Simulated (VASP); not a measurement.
The system is MgSnO2.

```
Mg Sn O
1.0
     3.94026   -3.84828   -0.05868
     3.90279    3.80965    0.12218
    -3.34141    0.12265    4.38157
Mg Sn O
2 2 4
Direct
  0.53042 0.46502 0.24718
  0.45712 0.54692 0.75464
  0.87490 0.13636 0.73515
  0.14074 0.86808 0.28097
  0.20964 0.49809 0.88896
  0.47231 0.78567 0.58240
  0.51104 0.20101 0.40166
  0.74858 0.42378 0.04010
```

The cell was built by a generator and needn't be a form met in nature.

* Program: VASP 6.6.1
* Task: relaxation of cell and atoms
* Functional: PBE
* Potentials or basis: VASP PAW PBE potentials, release 64 (Mg, Sn_d, O)
* Cutoff: 520 eV
* k mesh: 4 × 4 × 4
* Occupations: gaussian, width 0.05 eV
* Spin: no spin polarisation

At the start: pressure 0.0 GPa; volume 16.54 Å³/atom.

Task: How do energy, volume and symmetry change on relaxing?

Result: Over 22 steps the energy falls by 74.4 meV/atom and the volume is 16.57 Å³/atom (+0.2 %); space group C2/c (No. 15, to 0.05 Å).

Step by step:
| step | energy change (eV) | largest force (eV/Å) | pressure (GPa) | volume (Å³) |
| --- | --- | --- | --- | --- |
| 1 | 0.0000 | 1.7752 | 0.03 | 132.32 |
| 2 | -0.3489 | 0.8344 | -0.87 | 132.31 |
| 3 | -0.3671 | 1.0824 | -0.81 | 132.29 |
| 4 | -0.5001 | 0.5004 | 0.63 | 130.62 |
| 5 | -0.5065 | 0.5497 | 1.05 | 130.18 |
| 6 | -0.5562 | 0.4448 | -0.50 | 132.00 |
| 7 | -0.5569 | 0.4899 | -0.66 | 132.22 |
| 8 | -0.5801 | 0.1947 | 0.19 | 131.53 |
| 9 | -0.5808 | 0.2157 | 0.44 | 131.40 |
| 10 | -0.5883 | 0.1430 | -0.09 | 132.18 |
| 11 | -0.5885 | 0.1601 | -0.23 | 132.30 |
| 12 | -0.5919 | 0.0721 | 0.02 | 132.11 |
| 13 | -0.5922 | 0.0745 | 0.01 | 132.06 |
| 14 | -0.5922 | 0.0786 | 0.09 | 132.04 |
| 15 | -0.5934 | 0.0560 | -0.08 | 132.22 |
| 16 | -0.5934 | 0.0586 | -0.10 | 132.24 |
| 17 | -0.5942 | 0.0497 | 0.10 | 132.07 |
| 18 | -0.5942 | 0.0505 | 0.18 | 132.02 |
| 19 | -0.5947 | 0.0354 | 0.03 | 132.27 |
| 20 | -0.5948 | 0.0364 | 0.00 | 132.30 |
| 21 | -0.5948 | 0.0395 | 0.04 | 132.35 |
| 22 | -0.5951 | 0.0276 | -0.06 | 132.52 |

Final structure:
```cif
data_structure
_symmetry_space_group_name_H-M 'P 1'
_symmetry_Int_Tables_number 1
_cell_length_a 5.4456
_cell_length_b 5.4500
_cell_length_c 5.5678
_cell_angle_alpha 115.028
_cell_angle_beta 115.357
_cell_angle_gamma 89.082
_cell_volume 132.52
loop_
_atom_site_label
_atom_site_type_symbol
_atom_site_fract_x
_atom_site_fract_y
_atom_site_fract_z
_atom_site_occupancy
Mg1 Mg 0.53532 0.44655 0.24044 1
Mg2 Mg 0.44962 0.53378 0.74138 1
Sn1 Sn 0.85705 0.12800 0.74298 1
Sn2 Sn 0.13193 0.85603 0.24227 1
O1 O 0.21455 0.52246 0.92519 1
O2 O 0.46581 0.76726 0.55709 1
O3 O 0.52124 0.21232 0.42527 1
O4 O 0.76922 0.45854 0.05643 1
```

Timing: the PBE cell relaxation behind this (8 atoms in its input) took 7 min of wall time on one MPI rank of Intel Xeon 6975P-C (Granite Rapids). The command was `mpirun -np 1 vasp_std > vasp.out`. The host was shared with other jobs.

A closer look at the VASP input:

There is a warning in the output of the VASP run above:

```
You have a (more or less) 'small supercell' and for smaller cells
it is recommended to use the reciprocal-space projection scheme!
The real-space optimization is not efficient for small cells and it
is also less accurate ...
Therefore, set LREAL=.FALSE. in the INCAR file.
```

LREAL = Auto evaluates the projectors on a real-space grid. That approximation is meant to save time in large cells, and LREAL = .FALSE. avoids its error.

The run was repeated with this line in the INCAR, all else as before:

```
LREAL = .FALSE.
```

The warning no longer appears.

|  | first run | second run |
| --- | --- | --- |
| relaxed volume per atom (Å³) | 16.57 | 16.57 |
| relaxed length of the first cell vector (Å) | 5.446 | 5.447 |
| relaxed length of the second cell vector (Å) | 5.450 | 5.450 |
| relaxed length of the third cell vector (Å) | 5.568 | 5.564 |

Here the values hardly move, which could only be known by checking.

Both runs used VASP 6.6.1, the later one in a build with local bug fixes. The second took 8.0 min on one core of an Intel Xeon 6975P-C, on a shared host.
